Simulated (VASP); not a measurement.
# LaBiS2O: the band gap up a ladder of functionals, part 3 of 6

Aim: the band gap of LaBiS2O at many levels of theory on one cell, with the cost of each. The start is a computed cell from the Materials Project.

VASP 6.6.1, plane waves and PAW; the level of theory is named at each step.

So far, least gap on mesh and path (eV): step 2 (bands, level LDA, k 4×4×1) 0.811; step 3 (bands, level PBEsol, k 4×4×1) 0.851; step 4 (bands, level r2SCAN, k 4×4×1) 1.13.

## 5. Bands with TB-mBJ, k 4×4×1

This step: TB-mBJ; plane waves and PAW (La, Bi_d, S, O) (VASP 6.6.1).

TB-mBJ is a local potential fitted to gaps: it costs far less than a hybrid but gives no energy.

Input file INCAR:

```
SYSTEM = LaBiS2O
PREC = Accurate
ENCUT = 520
EDIFF = 1E-06
NELM = 150
ISMEAR = 0
SIGMA = 0.02
LREAL = .FALSE.
ALGO = Normal
METAGGA = MBJ
LASPH = .TRUE.
NBANDS = 68
LORBIT = 11
LWAVE = .FALSE.
LCHARG = .FALSE.
KPAR = 2
NCORE = 4
```

Input file POSCAR:

```
LaBiS2O
1.0
    4.0554970000      0.0000000000      0.0000000000
    0.0000000000      4.0554970000      0.0000000000
    0.0000000000      0.0000000000     14.1732650000
La Bi S O
2 2 4 2
Direct
    0.5000000000      0.0000000000      0.5877420000
    0.0000000000      0.5000000000      0.4122580000
    0.0000000000      0.5000000000      0.8677750000
    0.5000000000      0.0000000000      0.1322250000
    0.5000000000      0.0000000000      0.8900200000
    0.0000000000      0.5000000000      0.1099800000
    0.0000000000      0.5000000000      0.6902010000
    0.5000000000      0.0000000000      0.3097990000
    0.0000000000      0.0000000000      0.5000000000
    0.5000000000      0.5000000000      0.5000000000
```

Input file KPOINTS:

```
Automatic mesh
0
Gamma
4 4 1
0 0 0
```

Input file KPOINTS_OPT:

```
Line mode
12
Line-mode
Reciprocal
  0.00000000   0.00000000   0.00000000 GAMMA
  0.00000000   0.50000000   0.00000000 X

  0.00000000   0.50000000   0.00000000 X
  0.50000000   0.50000000   0.00000000 M

  0.50000000   0.50000000   0.00000000 M
  0.00000000   0.00000000   0.00000000 GAMMA

  0.00000000   0.00000000   0.00000000 GAMMA
  0.00000000   0.00000000   0.50000000 Z

  0.00000000   0.00000000   0.50000000 Z
  0.00000000   0.50000000   0.50000000 R

  0.00000000   0.50000000   0.50000000 R
  0.50000000   0.50000000   0.50000000 A

  0.50000000   0.50000000   0.50000000 A
  0.00000000   0.00000000   0.50000000 Z

  0.00000000   0.50000000   0.00000000 X
  0.00000000   0.50000000   0.50000000 R

  0.50000000   0.50000000   0.00000000 M
  0.50000000   0.50000000   0.50000000 A
```

Potentials, in the order of the species: La, Bi_d, S and O (PBE family, release 64).

On the command line:

```console
mpirun -np 8 vasp_std
```

The program printed:

```text
[... set-up lines as in an earlier step ...]
 entering main loop
       N       E                     dE             d eps       ncg     rms          rms(c)
DAV:   1     0.437090612172E+04    0.43709E+04   -0.35975E+04   932   0.183E+03
DAV:   2     0.352895324007E+04   -0.84195E+03   -0.74835E+03   856   0.472E+02
DAV:   3     0.330546190983E+04   -0.22349E+03   -0.21113E+03   924   0.211E+02
DAV:   4     0.327872264070E+04   -0.26739E+02   -0.25805E+02  1080   0.711E+01
[...]
DAV:   8     0.324657196737E+04    0.32498E+02   -0.77151E+02  1472   0.121E+02    0.427E+01
DAV:   9     0.327484156492E+04    0.28270E+02   -0.16263E+02  1528   0.508E+01    0.303E+01
DAV:  10     0.328832781648E+04    0.13486E+02   -0.42894E+01  1456   0.220E+01    0.259E+01
[... 130 further cycles ...]
DAV: 141     0.332538655326E+04   -0.70177E+00   -0.79269E-01  1312   0.319E+00    0.302E+01
DAV: 142     0.332455159295E+04   -0.83496E+00   -0.23763E-01  1328   0.234E+00    0.314E+01
DAV: 143     0.332434457358E+04   -0.20702E+00   -0.19854E-01  1376   0.204E+00    0.314E+01
DAV: 144     0.332437303836E+04    0.28465E-01   -0.76287E-02  1352   0.116E+00    0.307E+01
[...]
DAV: 148     0.332414693265E+04    0.47889E-01   -0.69047E-02  1400   0.109E+00    0.261E+01
DAV: 149     0.332413710395E+04   -0.98287E-02   -0.37419E-02  1312   0.785E-01    0.260E+01
DAV: 150     0.332423144808E+04    0.94344E-01   -0.26834E-02  1360   0.783E-01
 -----------------------------------------------------------------------------
|                                                                             |
|           W    W    AA    RRRRR   N    N  II  N    N   GGGG   !!!           |
|           W    W   A  A   R    R  NN   N  II  NN   N  G    G  !!!           |
|           W    W  A    A  R    R  N N  N  II  N N  N  G       !!!           |
|           W WW W  AAAAAA  RRRRR   N  N N  II  N  N N  G  GGG   !            |
|           WW  WW  A    A  R   R   N   NN  II  N   NN  G    G                |
|           W    W  A    A  R    R  N    N  II  N    N   GGGG   !!!           |
|                                                                             |
|     The electronic self-consistency was not achieved in the given           |
|     number of steps (NELM). The forces and other quantities evaluated       |
|     might not be reliable so examine the results carefully. If you find     |
|     spurious results, we suggest increasing NELM, if you were close to      |
|     convergence or switching to a different ALGO or adjusting the           |
|     density mixing parameters otherwise.                                    |
|                                                                             |
 -----------------------------------------------------------------------------

   1 F= 0.33242314E+04 E0= 0.33242314E+04  d E =-.119313E-17
 Start KPOINTS_OPT (optional k-point list driver)
k-point batch [1-6\108]
       N       E                     dE             ncg
DAV:   1     0.371133194292E+04    0.17147E+04      840
DAV:   2    -0.184789926021E+04   -0.55592E+04      848
DAV:   3    -0.336367929571E+04   -0.15158E+04      964
DAV:   4    -0.353018313069E+04   -0.16650E+03     1288
[...]
DAV:   9    -0.354140378164E+04   -0.18745E-03     1516
DAV:  10    -0.354140379745E+04   -0.15806E-04     1408
DAV:  11    -0.354140379820E+04   -0.75523E-06      972
[...]
k-point batch [103-108\108]
       N       E                     dE             ncg
DAV:   1     0.323792822387E+04   -0.14961E+05      868
DAV:   2    -0.206320448990E+04   -0.53011E+04      864
DAV:   3    -0.347000882818E+04   -0.14068E+04     1000
DAV:   4    -0.362129989350E+04   -0.15129E+03     1256
[...]
DAV:   9    -0.362987565293E+04   -0.38151E-04     1528
DAV:  10    -0.362987565502E+04   -0.20907E-05     1104
DAV:  11    -0.362987565518E+04   -0.15832E-06      912
```

It took 7 min on 8 MPI ranks of Intel Xeon Platinum 8375C at 2.90GHz (Ice Lake), shared host; peak memory 2.1 GiB.

OUTCAR, selected parts (step 5):

```text
 k-point     1 :       0.0000    0.0000    0.0000
  band No.  band energies     occupation
    ...
     40       3.8941      2.00000
     41       4.1527      2.00000
     42       4.1527      2.00000
     43       4.4308      2.00000
     44       4.4308      2.00000
     45       8.9191      0.00000
     46       9.1646      0.00000
     47       9.3622      0.00000
     48       9.7334      0.00000
     49       9.7334      0.00000
    ...

  Total     -143.0209884   -143.0209884   -141.7336655      0.0000000      0.0000000      0.0000000
  in kB     -982.9972012   -982.9972012   -974.1493049      0.0000000      0.0000000      0.0000000
  external PRESSURE =    -980.0479024 kB  Pullay stress =       0.0000000 kB

 POSITION                                       TOTAL-FORCE (eV/Angst)
 -----------------------------------------------------------------------------------
      2.02775      0.00000      8.33022        -0.000000      0.000000     -5.887458
      0.00000      2.02775      5.84304        -0.000000      0.000000      5.887458
      0.00000      2.02775     12.29921         0.000000      0.000000      0.389988
      2.02775      0.00000      1.87406         0.000000      0.000000     -0.389988
      2.02775      0.00000     12.61449        -0.000000     -0.000000     -0.082855
      0.00000      2.02775      1.55878         0.000000      0.000000      0.082855
      0.00000      2.02775      9.78240         0.000000      0.000000      0.910492
      2.02775      0.00000      4.39086         0.000000     -0.000000     -0.910492
      0.00000      0.00000      7.08663        -0.000000      0.000000      0.000000
      2.02775      2.02775      7.08663        -0.000000      0.000000      0.000000
 -----------------------------------------------------------------------------------
    total drift:                                0.000000     -0.000000      0.000000

  FREE ENERGIE OF THE ION-ELECTRON SYSTEM (eV)
  ---------------------------------------------------
  free  energy   TOTEN  =      3324.2314480809 eV

  energy  without entropy=     3324.2314480809  energy(sigma->0) =     3324.23144808

[... 9 parts as in an earlier step ...]

[... 10 further parts left out ...]
[key lines of the parts left out:]
E-fermi :   4.8262
```

The electronic loop ended without reaching EDIFF, so its numbers are not used.

## 6. Bands with BLYP, k 4×4×1

This step: BLYP; plane waves and PAW (La, Bi_d, S, O) (VASP 6.6.1).

BLYP comes from molecular chemistry and underbinds dense solids.

Input file INCAR:

```
SYSTEM = LaBiS2O
PREC = Accurate
ENCUT = 520
EDIFF = 1E-06
NELM = 100
ISMEAR = 0
SIGMA = 0.02
LREAL = .FALSE.
ALGO = Normal
GGA = B5
ALDAX = 1
AGGAX = 1
AGGAC = 1
ALDAC = 0
NBANDS = 68
LASPH = .TRUE.
LORBIT = 11
LWAVE = .FALSE.
LCHARG = .FALSE.
KPAR = 2
NCORE = 4
```

POSCAR is that of step 5.

KPOINTS is that of step 5.

KPOINTS_OPT is that of step 5.

On the command line:

```console
mpirun -np 8 vasp_std
```

The program printed:

```text
[banner, memory and clock lines left out]
running    8 mpi-ranks, on    1 nodes
[...]
[... a notice as in an earlier step ...]

 LDA part: xc-table for (Slater(with rela. corr.)+VWN5), standard interpolation
 POSCAR, INCAR and KPOINTS ok, starting setup
[...]
entering main loop
       N       E                     dE             d eps       ncg     rms          rms(c)
DAV:   1     0.111129101845E+04    0.11113E+04   -0.35320E+04   868   0.173E+03
DAV:   2     0.222126343991E+03   -0.88916E+03   -0.78397E+03   848   0.429E+02
DAV:   3    -0.331876915693E+02   -0.25531E+03   -0.23059E+03   980   0.214E+02
DAV:   4    -0.649279176146E+02   -0.31740E+02   -0.30774E+02  1144   0.756E+01
[...]
DAV:  20    -0.565998431898E+02    0.25883E-04   -0.20794E-04  1264   0.510E-02    0.117E-02
DAV:  21    -0.565998447063E+02   -0.15165E-05   -0.26583E-05  1296   0.227E-02    0.974E-03
DAV:  22    -0.565998450891E+02   -0.38277E-06   -0.40293E-06   992   0.726E-03
   1 F= -.56599845E+02 E0= -.56599845E+02  d E =-.123908E-32
 Start KPOINTS_OPT (optional k-point list driver)
k-point batch [1-6\108]
       N       E                     dE             ncg
DAV:   1     0.382789062248E+04    0.18312E+04      864
DAV:   2    -0.149213518971E+04   -0.53200E+04      840
DAV:   3    -0.292833925716E+04   -0.14362E+04      960
DAV:   4    -0.310676945528E+04   -0.17843E+03     1256
[...]
DAV:   9    -0.311820427118E+04   -0.15158E-03     1576
DAV:  10    -0.311820428041E+04   -0.92316E-05     1384
DAV:  11    -0.311820428089E+04   -0.48166E-06      992
[...]
k-point batch [103-108\108]
       N       E                     dE             ncg
DAV:   1     0.334568281288E+04   -0.14853E+05      880
DAV:   2    -0.175315166903E+04   -0.50988E+04      848
DAV:   3    -0.304031295522E+04   -0.12872E+04      968
DAV:   4    -0.320167491844E+04   -0.16136E+03     1216
[...]
DAV:   9    -0.321154500919E+04   -0.76305E-04     1448
DAV:  10    -0.321154501315E+04   -0.39577E-05     1176
DAV:  11    -0.321154501335E+04   -0.20481E-06      904
```

The job ended after 3.6 min (8 MPI ranks; peak memory 1.9 GiB).

OUTCAR, selected parts (step 6):

```text
  Total        6.5009158      6.5009158      5.8990270      0.0000000      0.0000000      0.0000000
  in kB       44.6814284     44.6814284     40.5445879      0.0000000      0.0000000      0.0000000
  external PRESSURE =      43.3024816 kB  Pullay stress =       0.0000000 kB

 POSITION                                       TOTAL-FORCE (eV/Angst)
 -----------------------------------------------------------------------------------
      2.02775      0.00000      8.33022        -0.000000     -0.000000      0.360692
      0.00000      2.02775      5.84304        -0.000000     -0.000000     -0.360692
      0.00000      2.02775     12.29921        -0.000000     -0.000000      0.068580
      2.02775      0.00000      1.87406         0.000000      0.000000     -0.068580
      2.02775      0.00000     12.61449        -0.000000     -0.000000      0.127402
      0.00000      2.02775      1.55878        -0.000000      0.000000     -0.127402
      0.00000      2.02775      9.78240        -0.000000      0.000000     -0.013984
      2.02775      0.00000      4.39086        -0.000000     -0.000000      0.013984
      0.00000      0.00000      7.08663        -0.000000     -0.000000      0.000000
      2.02775      2.02775      7.08663        -0.000000      0.000000      0.000000
 -----------------------------------------------------------------------------------
    total drift:                                0.000000     -0.000000      0.000000

  FREE ENERGIE OF THE ION-ELECTRON SYSTEM (eV)
  ---------------------------------------------------
  free  energy   TOTEN  =       -56.5998450891 eV

  energy  without entropy=      -56.5998450891  energy(sigma->0) =      -56.59984509

[... 2 parts as in an earlier step ...]

[... 1 further part left out ...]
[key lines of the parts left out:]
E-fermi :   5.6466
```

At this level the cell is under a pressure of 4.3 GPa, so at these settings it is away from equilibrium.

The electronic bands at the labelled points (eV, zero at the valence-band top; v1 is the highest filled band, c1 the lowest empty one):

| point | v4 | v3 | v2 | v1 | c1 | c2 | c3 | c4 |
| --- | --- | --- | --- | --- | --- | --- | --- | --- |
| Γ | -0.42 | -0.42 | -0.06 | -0.06 | 3.50 | 3.71 | 3.81 | 3.86 |
| 0.45 of the way | -0.57 | -0.55 | -0.32 | -0.22 | 2.70 | 3.12 | 3.17 | 3.38 |
| X | -0.69 | -0.69 | 0.00 | 0.00 | 0.95 | 0.95 | 1.49 | 1.49 |
| 0.45 of the way | -0.96 | -0.96 | -0.67 | -0.67 | 2.96 | 2.96 | 3.37 | 3.37 |
| M | -1.14 | -1.14 | -0.80 | -0.80 | 3.70 | 3.70 | 4.17 | 4.17 |
| 0.45 of the way | -0.93 | -0.59 | -0.53 | -0.36 | 1.97 | 2.19 | 3.45 | 3.66 |
| Γ | -0.42 | -0.42 | -0.06 | -0.06 | 3.50 | 3.71 | 3.81 | 3.86 |
| 0.55 of the way | -0.41 | -0.41 | -0.07 | -0.07 | 3.50 | 3.62 | 3.75 | 3.86 |
| Z | -0.40 | -0.37 | -0.07 | -0.07 | 3.50 | 3.55 | 3.71 | 3.86 |
| 0.55 of the way | -0.61 | -0.59 | -0.56 | -0.29 | 2.38 | 2.67 | 2.70 | 2.97 |
| R | -0.71 | -0.71 | -0.01 | -0.01 | 0.95 | 0.95 | 1.49 | 1.49 |
| 0.45 of the way | -0.86 | -0.86 | -0.65 | -0.65 | 2.91 | 2.91 | 3.38 | 3.38 |
| A | -1.14 | -1.14 | -0.88 | -0.88 | 3.67 | 3.67 | 4.18 | 4.18 |
| 0.45 of the way | -0.70 | -0.60 | -0.59 | -0.59 | 1.95 | 2.22 | 3.51 | 3.53 |
| Z | -0.40 | -0.37 | -0.07 | -0.07 | 3.50 | 3.55 | 3.71 | 3.86 |
| jump to X | -0.69 | -0.69 | 0.00 | 0.00 | 0.95 | 0.95 | 1.49 | 1.49 |
| 0.55 of the way | -0.70 | -0.70 | -0.01 | -0.01 | 0.95 | 0.95 | 1.49 | 1.49 |
| R | -0.71 | -0.71 | -0.01 | -0.01 | 0.95 | 0.95 | 1.49 | 1.49 |
| jump to M | -1.14 | -1.14 | -0.80 | -0.80 | 3.70 | 3.70 | 4.17 | 4.17 |
| 0.55 of the way | -1.14 | -1.14 | -0.84 | -0.84 | 3.68 | 3.68 | 4.17 | 4.17 |
| A | -1.14 | -1.14 | -0.88 | -0.88 | 3.67 | 3.67 | 4.18 | 4.18 |

Of the projections kept (La, Bi, S, O), the largest for each band there; the rest of the weight can lie on other orbitals:

| point | v4 | v3 | v2 | v1 | c1 | c2 | c3 | c4 |
| --- | --- | --- | --- | --- | --- | --- | --- | --- |
| Γ | S 0.89 | S 0.89 | S 0.64 | S 0.64 | La 0.98 | Bi 0.46 | La 0.52 | La 0.97 |
| X | S 0.65 | S 0.65 | S 0.69 | S 0.69 | Bi 0.68 | Bi 0.68 | Bi 0.87 | Bi 0.87 |
| M | O 0.81 | O 0.81 | S 0.77 | S 0.77 | Bi 0.43 | Bi 0.43 | La 0.98 | La 0.98 |
| Γ | S 0.89 | S 0.89 | S 0.64 | S 0.64 | La 0.98 | Bi 0.46 | La 0.52 | La 0.97 |
| Z | S 0.90 | S 0.65 | S 0.63 | S 0.63 | La 0.99 | Bi 0.51 | La 0.42 | La 0.97 |
| R | S 0.62 | S 0.62 | S 0.69 | S 0.69 | Bi 0.68 | Bi 0.68 | Bi 0.86 | Bi 0.86 |

The gap is 0.95 eV, direct at X. Against LDA that is +0.13 eV; the cost is about the same.

## Mending the failed run

The band run in step 5 didn't reach self-consistency in the 150 steps that NELM allowed. Late in its longest cycle it stood at:

```text
DAV: 148     0.332414693265E+04    0.47889E-01   -0.69047E-02  1400   0.109E+00    0.261E+01
DAV: 149     0.332413710395E+04   -0.98287E-02   -0.37419E-02  1312   0.785E-01    0.260E+01
DAV: 150     0.332423144808E+04    0.94344E-01   -0.26834E-02  1360   0.783E-01
```

VASP says so:

```text
 -----------------------------------------------------------------------------
|                                                                             |
|           W    W    AA    RRRRR   N    N  II  N    N   GGGG   !!!           |
|           W    W   A  A   R    R  NN   N  II  NN   N  G    G  !!!           |
|           W    W  A    A  R    R  N N  N  II  N N  N  G       !!!           |
|           W WW W  AAAAAA  RRRRR   N  N N  II  N  N N  G  GGG   !            |
|           WW  WW  A    A  R   R   N   NN  II  N   NN  G    G                |
|           W    W  A    A  R    R  N    N  II  N    N   GGGG   !!!           |
|                                                                             |
|     The electronic self-consistency was not achieved in the given           |
|     number of steps (NELM). The forces and other quantities evaluated       |
|     might not be reliable so examine the results carefully. If you find     |
|     spurious results, we suggest increasing NELM, if you were close to      |
|     convergence or switching to a different ALGO or adjusting the           |
|     density mixing parameters otherwise.                                    |
|                                                                             |
 -----------------------------------------------------------------------------
```

The first run and the new tries:

| run | outcome | wall time |
| --- | --- | --- |
| first run | not converged after 150 cycles | 7 min |
| the same settings | stopped with an error | 2.1 min |
| gentler mixing of the density and more electronic steps | stopped with an error | 100 s |
| the data sets La_GW + Bi_d_GW + S_GW + O_GW at 520 eV and more electronic steps | converged after 47 cycles | 6.9 min |

The first run was on 8 MPI ranks of Intel Xeon Platinum 8375C at 2.90GHz (Ice Lake), shared host. The new runs used another build of VASP 6.6.1, on 8 MPI ranks of AMD EPYC (Zen 4) in a virtual machine, shared host. The input that worked differs from the first in these lines:

```diff
-NELM = 150
+NELM = 300
-NBANDS = 68
```

Started by `mpirun -np 8 vasp_std`, it ends with:

```text
DAV:  45     0.333010684201E+04    0.41538E-04   -0.55143E-08   528   0.747E-03    0.412E-04
DAV:  46     0.333010684342E+04    0.14146E-05   -0.49685E-08   520   0.830E-03    0.418E-04
DAV:  47     0.333010684278E+04   -0.63966E-06   -0.44489E-08   496   0.684E-03
   1 F= 0.33301068E+04 E0= 0.33301068E+04  d E =-.340743E-95
```

Among its results: gap 1.342 eV. The run that converged has the data sets La_GW, Bi_d_GW, S_GW and O_GW in place of La, Bi_d, S and O. Gentler mixing on the first data sets didn't help. The new run's energies have another zero than those of runs on the first data sets.

[end of part 3 of 6]

[Lines on the potential files, build, host, timing and source positions are cut from VASP's logs without a mark.]

[Logs are printed without paths, hosts, clocks, repeated set-up lines and the standing remarks that a program may print on its own settings, such as how far it seeks lower states.]

[Hosts, paths, dates, database ids (printed as entryN), source tags and the programs' standing remarks are cut or masked in the printed files.]

[In band tables of VASP the shares of atoms and orbitals are scaled to a sum of 1 inside the atoms' spheres.]
